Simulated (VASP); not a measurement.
Input of a VASP 6.6.1 run:

INCAR

```
SYSTEM = Be4TeSe3
PREC = Normal ; ENCUT = 520
EDIFF = 1E-5 ; ISMEAR = 0
SIGMA = 0.05 ; LREAL = Auto
LASPH = .TRUE. ; NELM = 80
ALGO = Fast ; ISIF = 3
LWAVE = .FALSE. ; LCHARG = .FALSE.
GGA = PE ; IBRION = 2
NSW = 110 ; EDIFFG = -0.03
ISYM = 0 ; KPAR = 2
```

File KPOINTS:

```
Automatic mesh
0
G
  5 5 5
  0 0 0
```

File POSCAR:

```
Be4TeSe3
1.0
   -2.6796490000      2.6686636100      5.1923441500
    2.6360736700     -2.5529308100      5.1125868600
    2.6836161300      2.5568979400     -5.1344027600
Be Te Se
4 1 3
Direct
    0.3486777900      0.8738450000      0.9890574000
    0.8657068100      0.3449289000      0.9804720600
    0.6443829800      0.6261668800      0.5241387400
    0.1132086900      0.1198414900      0.4632723900
    0.4708666500      0.4701212600      0.9768519300
    0.7607306700      0.2893637800      0.5355728500
    0.2581212300      0.7781847600      0.5289871100
    0.9708697700      0.9729751600      0.9598267300
```

Potentials or basis: VASP PAW PBE potentials, release 64 (Be, Te, Se).

Command:

```sh
$ cat potpaw_PBE.64/Be/POTCAR potpaw_PBE.64/Te/POTCAR potpaw_PBE.64/Se/POTCAR > POTCAR
$ mpirun -np 2 vasp_std > vasp.out
```

Q: Predict the band gap on the k mesh.

A: 2.33 eV, direct.

Q: Estimate the relaxed volume.

A: 18.66 Å³/atom.

Q: What does it give for the relaxed cell?

A: a = 6.495 Å, b = 6.495 Å, c = 6.493 Å, α = 131.78°, β = 131.75°, γ = 70.61°.

Q: Estimate the space group after relaxing (to 0.05 Å).

A: I-42m (No. 121).

Forces in eV/Å, atoms in the order of the input:
```
Be   0.006 -0.004 -0.002
Be   0.010 -0.004 -0.003
Be   0.006  0.013 -0.005
Be   0.006  0.007 -0.002
Te  -0.007 -0.003 -0.006
Se  -0.007 -0.007  0.006
Se  -0.011 -0.008  0.007
Se  -0.003  0.006  0.005
```

Caveat: spin-orbit coupling is left out, which moves the levels of the heavy elements; an odd mesh through Γ misses points on the zone boundary, where band edges often lie.

Cost: the PBE cell relaxation behind this (8 atoms in its input) took 6.7 min (wall time) on 2 MPI ranks of Intel Xeon Platinum 8488C (Sapphire Rapids). The host was shared with other jobs.

A second look at the settings:

The output of the VASP run above holds a warning:

```
You have a (more or less) 'small supercell' and for smaller cells
it is recommended to use the reciprocal-space projection scheme!
The real-space optimization is not efficient for small cells and it
is also less accurate ...
Therefore, set LREAL=.FALSE. in the INCAR file.
```

LREAL = Auto evaluates the projectors on a real-space grid. That approximation is meant to save time in large cells, and LREAL = .FALSE. avoids its error.

The run was repeated with this line in the INCAR, and nothing else changed:

```
LREAL = .FALSE.
```

The warning no longer appears.

|  | first run | second run |
| --- | --- | --- |
| relaxed volume per atom (Å³) | 18.66 | 18.69 |
| relaxed length of the first cell vector (Å) | 6.495 | 6.498 |
| relaxed length of the third cell vector (Å) | 6.493 | 6.498 |
| gap on the k mesh (eV) | 2.33 | 2.33 |

Here the values hardly move, which could only be known by checking.

Both runs used VASP 6.6.1, the later one in a build with local bug fixes. The second took 6.9 min on one core of an Intel Xeon 6975P-C, on a shared host.
